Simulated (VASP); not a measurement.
# Fe (P1) in VASP: a series of runs

Fe is run at these levels: PBE; tasks: single point.

Everything below comes from runs of VASP 6.6.1. Logs are shortened: lines on timing, memory, paths and dates and some standing lists are left out, and cuts for length are marked.

## Step 1: The cell of the first run

The typed cell holds 16 atoms: a = 6.014 Å, b = 6.014 Å, c = 6.014 Å, α = 90.00°, β = 90.00°, γ = 90.00°.

## Step 2: Single point, PBE

Contents of INCAR:

```
  PREC = Accurate
  ENCUT = 520
  EDIFF = 1E-7
  ISMEAR = -1
  SIGMA = 0.36
  LREAL = Auto
  LASPH = True
  NELM = 100
  ALGO = Normal
  ISIF = 2
  LWAVE = False
  LCHARG = True
  GGA = PE
  LELF = True
  LVHAR = True
  NBANDS = 78
```

Contents of KPOINTS:

```
regular mesh
0
Gamma
  2 2 2
```

Contents of POSCAR:

```
Fe
1.0
    6.0137380000      0.0000000000      0.0000000000
    0.0000000000      6.0137380000      0.0000000000
    0.0000000000      0.0000000000      6.0137380000
Fe
16
Direct
   -0.0305134677      0.0591312758      0.0088796685
    0.5831813757      0.0096279552      0.0237290018
   -0.0686262022      0.4645197380      0.0862192533
    0.0020120597     -0.0147329332      0.4980263523
    0.2471840310      0.1673335287      0.2667226274
    0.5436718394      0.4839253057     -0.0041405196
    0.5706434168     -0.0249927749      0.5337778267
    0.7171246902      0.2823202474      0.3039207894
   -0.0490543486      0.5090677379      0.4724515767
    0.2378221333      0.8091473223      0.1659866127
    0.2618837069      0.4336071841      0.8651524227
    0.5222375833      0.5956694489      0.4822458178
    0.7683241272      0.8189581921      0.2646440533
    0.6740566350      0.3209983541      0.6460707134
    0.2372401325      0.7908724989      0.7470894143
    0.8057052037      0.7021755853      0.7995027386
```

Potentials or basis: VASP PAW PBE potentials, release 64 (Fe).

The run is started by

```
$ cat potpaw_PBE.64/Fe/POTCAR > POTCAR
$ mpirun -np 1 vasp_std > vasp.out
```

OUTCAR:

```text
PREC = Accurate
   ENCUT = 520
   EDIFF = 1E-7
   ISMEAR = -1
   LREAL = Auto
   LASPH = True
   NELM = 100
   ISIF = 2
   GGA = PE

 ion  position               nearest neighbor table
   1  0.969  0.059  0.009-   2 2.34   5 2.37  10 2.40  13 2.43   3 2.49  16 2.68   8 2.69  15 2.77
                             4 2.98  11 2.99   4 3.11
   2  0.583  0.010  0.024-  13 2.16   1 2.34   8 2.49  10 2.55  16 2.65   5 2.67   6 2.87   7 2.95
                            15 2.97  14 2.99   7 3.08
   3  0.931  0.465  0.086-   8 2.14   9 2.34  16 2.36   6 2.40  11 2.40   1 2.49  13 2.58  10 2.81
                             5 2.82
   4  0.002  0.985  0.498-  13 2.22   5 2.30  15 2.37   7 2.60  10 2.67   8 2.74  16 2.75   9 2.88
                            14 2.96   1 2.98   1 3.11
   5  0.247  0.167  0.267-  10 2.24   4 2.30   1 2.37   2 2.67   7 2.78   3 2.82  11 2.90   8 2.92
                             9 2.99   6 3.08
   6  0.544  0.484  0.996-  11 1.89  16 2.37   3 2.40   8 2.45  14 2.45   2 2.87  10 2.87  13 2.92
                            12 3.00  15 3.01   5 3.08
   7  0.571  0.975  0.534-  13 2.22  14 2.27  12 2.32   8 2.47   4 2.60  15 2.63  16 2.69   5 2.78
                             2 2.95   2 3.08
   8  0.717  0.282  0.304-  14 2.09   3 2.14   9 2.21   6 2.45  12 2.46   7 2.47   2 2.49   1 2.69
                             4 2.74  13 2.81   5 2.92
   9  0.951  0.509  0.472-   8 2.21  14 2.27   3 2.34  16 2.45  13 2.50  12 2.63   4 2.88  15 2.93
                             5 2.99  11 3.05  10 3.10
  10  0.238  0.809  0.166-   5 2.24   1 2.40  15 2.52   2 2.55   4 2.67   3 2.81  12 2.86   6 2.87
                            13 2.89  11 2.90   9 3.10
  11  0.262  0.434  0.865-   6 1.89  15 2.27   3 2.40  14 2.89  10 2.90   5 2.90  12 2.95   1 2.99
                             9 3.05
  12  0.522  0.596  0.482-  14 2.13   7 2.32  13 2.39   8 2.46  15 2.62   9 2.63  16 2.64  10 2.86
                            11 2.95   6 3.00
  13  0.768  0.819  0.265-   2 2.16   7 2.22   4 2.22  12 2.39   1 2.43   9 2.50   3 2.58   8 2.81
                            10 2.89  16 2.89   6 2.92
  14  0.674  0.321  0.646-   8 2.09  12 2.13   9 2.27   7 2.27   6 2.45  16 2.59  11 2.89   4 2.96
                             2 2.99
  15  0.237  0.791  0.747-  11 2.27   4 2.37  10 2.52  12 2.62   7 2.63  16 2.67   1 2.77   9 2.93
                             2 2.97   6 3.01
  16  0.806  0.702  0.800-   3 2.36   6 2.37   9 2.45  14 2.59  12 2.64   2 2.65  15 2.67   1 2.68
                             7 2.69   4 2.75  13 2.89

  LATTYP: Found a simple cubic cell.
 ALAT       =     6.0137380000

  Lattice vectors:

 A1 = (   6.0137380000,   0.0000000000,   0.0000000000)
 A2 = (   0.0000000000,   6.0137380000,   0.0000000000)
 A3 = (   0.0000000000,   0.0000000000,   6.0137380000)

Analysis of symmetry for initial positions (statically):
=====================================================================
 Subroutine PRICEL returns:
 Original cell was already a primitive cell.

 Routine SETGRP: Setting up the symmetry group for a
 simple cubic supercell.

 Subroutine GETGRP returns: Found  1 space group operations
 (whereof  1 operations were pure point group operations)
 out of a pool of 48 trial point group operations.

The static configuration has the point symmetry C_1 .

Analysis of symmetry for dynamics (positions and initial velocities):
=====================================================================
 Subroutine PRICEL returns:
 Original cell was already a primitive cell.

 Routine SETGRP: Setting up the symmetry group for a
 simple cubic supercell.

 Subroutine GETGRP returns: Found  1 space group operations
 (whereof  1 operations were pure point group operations)
 out of a pool of 48 trial point group operations.

The dynamic configuration has the point symmetry C_1 .

 Subroutine INISYM returns: Found  1 space group operations
 (whereof  1 operations are pure point group operations),
 and found     1 'primitive' translations

----------------------------------------------------------------------------------------

                                     Primitive cell

  volume of cell :     217.4871

  direct lattice vectors                    reciprocal lattice vectors
     6.013738000  0.000000000  0.000000000     0.166285927  0.000000000  0.000000000
     0.000000000  6.013738000  0.000000000     0.000000000  0.166285927  0.000000000
     0.000000000  0.000000000  6.013738000     0.000000000  0.000000000  0.166285927

  length of vectors
     6.013738000  6.013738000  6.013738000     0.166285927  0.166285927  0.166285927

  position of ions in fractional coordinates (direct lattice)
     0.969486532  0.059131276  0.008879669
     0.583181376  0.009627955  0.023729002
     0.931373798  0.464519738  0.086219253
     0.002012060  0.985267067  0.498026352
     0.247184031  0.167333529  0.266722627
     0.543671839  0.483925306  0.995859480
[... 8 lines left out ...]
     0.237240132  0.790872499  0.747089414
     0.805705204  0.702175585  0.799502739

  ion indices of the primitive-cell ions
   primitive index   ion index
                 1           1
                 2           2
                 3           3
                 4           4
                 5           5
                 6           6
[... 8 lines left out ...]
                15          15
                16          16

----------------------------------------------------------------------------------------

 KPOINTS: regular mesh

Automatic generation of k-mesh.
 Grid dimensions read from file:
 generate k-points for:    2    2    2

 Generating k-lattice:

  Cartesian coordinates                     Fractional coordinates (reciprocal lattice)
     0.083142964  0.000000000  0.000000000     0.500000000  0.000000000  0.000000000
     0.000000000  0.083142964  0.000000000     0.000000000  0.500000000  0.000000000
     0.000000000  0.000000000  0.083142964     0.000000000  0.000000000  0.500000000

  Length of vectors
     0.083142964  0.083142964  0.083142964

  Shift w.r.t. Gamma in fractional coordinates (k-lattice)
     0.000000000  0.000000000  0.000000000

 Subroutine IBZKPT returns following result:
 ===========================================

 Found      8 irreducible k-points:

 Following reciprocal coordinates:
            Coordinates               Weight
  0.000000  0.000000  0.000000      1.000000
  0.500000  0.000000  0.000000      1.000000
  0.000000  0.500000  0.000000      1.000000
  0.000000  0.000000  0.500000      1.000000
  0.500000  0.500000  0.000000      1.000000
  0.000000  0.500000  0.500000      1.000000
  0.500000  0.000000  0.500000      1.000000
  0.500000  0.500000  0.500000      1.000000
   k-points           NKPTS =      8   k-points in BZ     NKDIM =      8   number of bands    NBANDS=     78
   number of dos      NEDOS =    301   number of ions     NIONS =     16
   total plane-waves  NPLWV = 110592
   dimension x,y,z NGX =    48 NGY =   48 NGZ =   48
   dimension x,y,z NGXF=    96 NGYF=   96 NGZF=   96
   ions per type =              16
   NGX,Y,Z   is equivalent  to a cutoff of  13.27, 13.27, 13.27 a.u.
   NGXF,Y,Z  is equivalent  to a cutoff of  26.54, 26.54, 26.54 a.u.
 SYSTEM =  unknown system
   PREC   = accura    normal or accurate (medium, high low for compatibility)
   ISTART =      0    job   : 0-new  1-cont  2-samecut
   ICHARG =      2    charge: 1-file 2-atom 10-const
   ISPIN  =      1    spin polarized calculation?
   LNONCOLLINEAR =      F non collinear calculations
   LSORBIT =      F    spin-orbit coupling
   LASPH  =      T    aspherical Exc in radial PAW
   ENCUT  =  520.0 eV  38.22 Ry    6.18 a.u.  11.18 11.18 11.18*2*pi/ulx,y,z
   NELM   =    100;   NELMIN=  2; NELMDL= -5     # of ELM steps
   EDIFF  = 0.1E-06   stopping-criterion for ELM
   LREAL  =      T    real-space projection
   EDIFFG = 0.1E-05   stopping-criterion for IOM
   NSW    =      0    number of steps for IOM
   IBRION =     -1    ionic relax: 0-MD 1-quasi-New 2-CG
   NFREE  =      0    steps in history (QN), initial steepest desc. (CG)
   ISIF   =      2    stress and relaxation
   ISYM   =      2    0-nonsym 1-usesym 2-fastsym
   POTIM  = 0.5000    time-step for ionic-motion
   TEBEG  =    0.0;   TEEND  =   0.0 temperature during run
   PSTRESS=    0.0 pullay stress
   NELECT =     128.0000    total number of electrons
   NUPDOWN=      -1.0000    fix difference up-down
   EMIN   =  10.00;   EMAX   =-10.00  energy-range for DOS
   EFERMI =   0.00;   METHOD = LEGACY
   ISMEAR =    -1;   SIGMA  =   0.36  broadening in eV -4-tet -1-fermi 0-gaus
   EFERMI_NEDOS =   21; number of points for ismear=-14 and -15
   IALGO  =     38    algorithm
   IMIX   =      4    mixing-type and parameters
     AMIX     =   0.40;   BMIX     =  1.00
     AMIX_MAG =   1.60;   BMIX_MAG =  1.00
  volume/ion in A,a.u.               =      13.59        91.73
  Fermi-wavevector in a.u.,A,eV,Ry     =   1.371935  2.592582 25.608976  1.882207
  Thomas-Fermi vector in A             =   2.497588
   LORBIT       =      0    0 simple, 1 ext, 2 COOP (PROOUT), +10 PAW based schemes
   GGA     = PE    functional components
   LHFCALC =     F    Hartree Fock is set to
   AEXX    =    0.0000 exact exchange contribution
   IVDW    =     0    specifies the selected vdW correction
   LEPSILON=     F    determine dielectric tensor
   LRPA    =     F    only Hartree local field effects (RPA)
 non-spin polarized calculation
  energy-cutoff  :      520.00
  volume of cell :      217.49
 maximum number of plane-waves:      5904
 NGX is ok and might be reduce to    48
   NGX = 23   NGY = 23   NGZ = 23

 number of electron     128.0000007 magnetization

 Free energy of the ion-electron system (eV)
  ---------------------------------------------------
  ext. energy  EPLUGINS =         0.00000000
  ---------------------------------------------------
  free energy    TOTEN  =      -123.49154372 eV

  energy without entropy =     -110.35864790  energy(sigma->0) =     -116.92509581

 E-fermi :   4.3433     XC(G=0): -12.0058

 val. band max:        4.3425742137   @ k =   0.5000   0.0000   0.5000
 cond. band min:       4.3456879561   @ k =   0.5000   0.0000   0.0000
 fundamental gap:      0.0031137424
 Fermi energy:         4.3433209012

 k-point     1 :       0.0000    0.0000    0.0000
  band No.  band energies     occupation
      1      -3.2463      2.00000
      2      -0.1477      1.99999
      3      -0.0220      1.99999
      4      -0.0028      1.99999
      5       0.0973      1.99998
      6       0.2292      1.99998
[... 68 lines left out ...]
     75       4.8341      0.40745
     76       4.8455      0.39726

 k-point     2 :       0.5000    0.0000    0.0000
  band No.  band energies     occupation
      1      -2.5305      2.00000
      2      -1.6942      2.00000
      3       0.0247      1.99999
      4       0.1264      1.99998
      5       0.2218      1.99998
      6       0.2684      1.99998
[... 68 lines left out ...]
     75       4.8420      0.40036
     76       4.8687      0.37714

 k-point     3 :       0.0000    0.5000    0.0000
  band No.  band energies     occupation
      1      -2.2740      2.00000
      2      -2.0600      2.00000
      3       0.0024      1.99999
      4       0.1139      1.99998
      5       0.2421      1.99998
      6       0.4086      1.99996
[... 384 lines left out ...]
     75       4.7911      0.44756
     76       4.7992      0.43975

 k-point     8 :       0.5000    0.5000    0.5000
  band No.  band energies     occupation
      1      -0.9648      2.00000
      2      -0.8751      2.00000
      3      -0.6115      2.00000
      4      -0.3358      2.00000
      5      -0.2516      1.99999
      6      -0.1043      1.99999
[... 68 lines left out ...]
     75       4.7646      0.47361
     76       4.7998      0.43925
 [bands above 76 left out]

------------------------ aborting loop because EDIFF is reached ----------------------------------------

  FORCE on cell =-STRESS in cart. coord.  units (eV):
  Direction    XX          YY          ZZ          XY          YZ          ZX
  --------------------------------------------------------------------------------------
  -------------------------------------------------------------------------------------
  Total      -18.2619747    -17.9114534    -16.9805800      2.7861587     -1.7448012      0.7726854
  in kB     -134.5317551   -131.9495460   -125.0920160     20.5249885    -12.8535481      5.6921950
  external PRESSURE =    -130.5244390 kB  Pullay stress =       0.0000000 kB

 VOLUME and BASIS-vectors are now :
 -----------------------------------------------------------------------------
  energy-cutoff  :      520.00
  volume of cell :      217.49
      direct lattice vectors                 reciprocal lattice vectors
     6.013738000  0.000000000  0.000000000     0.166285927  0.000000000  0.000000000
     0.000000000  6.013738000  0.000000000     0.000000000  0.166285927  0.000000000
     0.000000000  0.000000000  6.013738000     0.000000000  0.000000000  0.166285927

 POSITION                                       TOTAL-FORCE (eV/Angst)
 -----------------------------------------------------------------------------------
      5.83024      0.35560      0.05340         0.330920      0.139042     -0.837606
      3.50710      0.05790      0.14270        -1.451824      0.569852     -1.261216
      5.60104      2.79350      0.51850         1.620453      0.658287     -1.138760
      0.01210      5.92514      2.99500         0.002989      0.238990      0.582363
      1.48650      1.00630      1.60400         0.596162      1.083964     -0.042361
      3.26950      2.91020      5.98884         1.782712      0.900649      2.074506
[... 8 lines left out ...]
      1.42670      4.75610      4.49280         0.158153      0.372196      0.143199
      4.84530      4.22270      4.80800         0.284015      0.752981     -0.154921
 -----------------------------------------------------------------------------------
    total drift:                                0.002545      0.002773     -0.000892

  FREE ENERGIE OF THE ION-ELECTRON SYSTEM (eV)
  ---------------------------------------------------
  free  energy   TOTEN  =      -123.4915437205 eV

  energy  without entropy=     -110.3586479012  energy(sigma->0) =     -116.92509581
```

Wall time 27 min (1 thread of AMD EPYC 7R43 (Zen 3), shared host); peak memory 0.33 GiB.

What came out:

| Quantity | Value |
| --- | --- |
| Free energy | -123.4915 eV |
| Pressure | -13.1 GPa |
| Largest force | 3.846 eV/Å |
| Band gap on the k mesh | zero (bands 64 and 65 overlap by 0.08 eV) |

Forces in eV/Å, atoms in the order of the input:
```
Fe   0.331  0.139 -0.838
Fe  -1.452  0.570 -1.261
Fe   1.620  0.658 -1.139
Fe   0.003  0.239  0.582
Fe   0.596  1.084 -0.042
Fe   1.783  0.901  2.075
Fe  -0.979  0.104  0.626
Fe  -1.254 -2.082 -1.895
Fe   1.809  1.181  0.581
Fe  -0.061 -0.984  0.108
Fe  -2.723 -1.111 -1.468
Fe  -1.074  0.353 -0.277
Fe   0.712 -1.076 -0.717
Fe   0.247 -1.102  3.676
Fe   0.158  0.372  0.143
Fe   0.284  0.753 -0.155
```

Levels at points of the mesh, in eV from the Fermi level:
| k point | band 60 | band 61 | band 62 | band 63 | band 64 | band 65 | band 66 | band 67 | band 68 | band 69 |
| --- | --- | --- | --- | --- | --- | --- | --- | --- | --- | --- |
| (0.00, 0.00, 0.00) | -0.15 | -0.10 | -0.07 | -0.05 | 0.01 | 0.07 | 0.09 | 0.11 | 0.18 | 0.24 |
| (0.50, 0.00, 0.00) | -0.23 | -0.15 | -0.12 | -0.06 | -0.02 | 0.00 | 0.03 | 0.15 | 0.19 | 0.22 |
| (0.00, 0.50, 0.00) | -0.22 | -0.17 | -0.08 | -0.03 | 0.06 | 0.06 | 0.09 | 0.14 | 0.15 | 0.18 |
| (0.00, 0.00, 0.50) | -0.20 | -0.17 | -0.13 | -0.10 | -0.06 | 0.00 | 0.09 | 0.14 | 0.16 | 0.20 |
| (0.50, 0.50, 0.00) | -0.29 | -0.19 | -0.14 | -0.08 | -0.06 | -0.02 | 0.06 | 0.11 | 0.14 | 0.18 |
| (0.00, 0.50, 0.50) | -0.29 | -0.26 | -0.21 | -0.12 | -0.04 | 0.01 | 0.02 | 0.07 | 0.10 | 0.22 |
| (0.50, 0.00, 0.50) | -0.27 | -0.19 | -0.18 | -0.12 | -0.10 | -0.03 | 0.00 | 0.06 | 0.09 | 0.16 |
| (0.50, 0.50, 0.50) | -0.26 | -0.24 | -0.12 | -0.08 | -0.06 | -0.02 | 0.01 | 0.04 | 0.12 | 0.16 |

Caveat: the k points lie up to 0.52 Å⁻¹ apart; the highest band isn't always empty, so the run may have too few bands; atoms lie so close that the PAW spheres overlap strongly, which falsifies energies and pressures; so wide a smearing shifts energies and pressures; the run has no spin polarisation; forces of over 1 eV/Å act on the atoms, so gaps and moduli don't describe the material at rest. Spin polarisation is off, so any magnetic state and its effect on volume and gap are missing.

(Part 1 of 2 ends here.)

The gap in the log of VASP goes by the Fermi energy; the results here count the filled bands.

Follow-up:

There is a warning in the output of the VASP run above:

```
Your highest band is occupied at some k-points! Unless you are
performing a calculation for an insulator or semiconductor, without
unoccupied bands, you have included TOO FEW BANDS!! Please increase
the parameter NBANDS in file INCAR to ensure that the highest band
is unoccupied at all k-points. It is always recommended to include
a few unoccupied bands to accelerate the convergence of
molecular-dynamics runs (even for insulators or semiconductors),
since the presence of unoccupied bands improves wavefunction
prediction and helps to suppress 'band-crossings'.
```

With 78 bands the highest one wasn't always empty. A run without an empty band can't tell whether further states should be occupied, and if they should, its results are off.

So the calculation was run again with this line in the INCAR, and nothing else changed:

```
NBANDS = 110
```

The warning no longer appears.

|  | first run | second run |
| --- | --- | --- |
| energy per atom, σ → 0 (eV) | -7.3078 | -7.2845 |
| pressure (GPa) | -13.05 | -11.72 |
| largest force on an atom, counting any that are held fixed (eV/Å) | 3.846 | 3.903 |

With the change the energy per atom rises by 0.0233 eV and the pressure rises by 1.33 GPa. As far as this setting goes, the second run's values are the better ones. The other settings and the input cell are as before, and weren't tested.

Both runs used VASP 6.6.1, the later one in a build with local bug fixes that don't change this comparison. The second took 11 min on one core of an Intel Xeon Platinum 8375C, on a shared host.
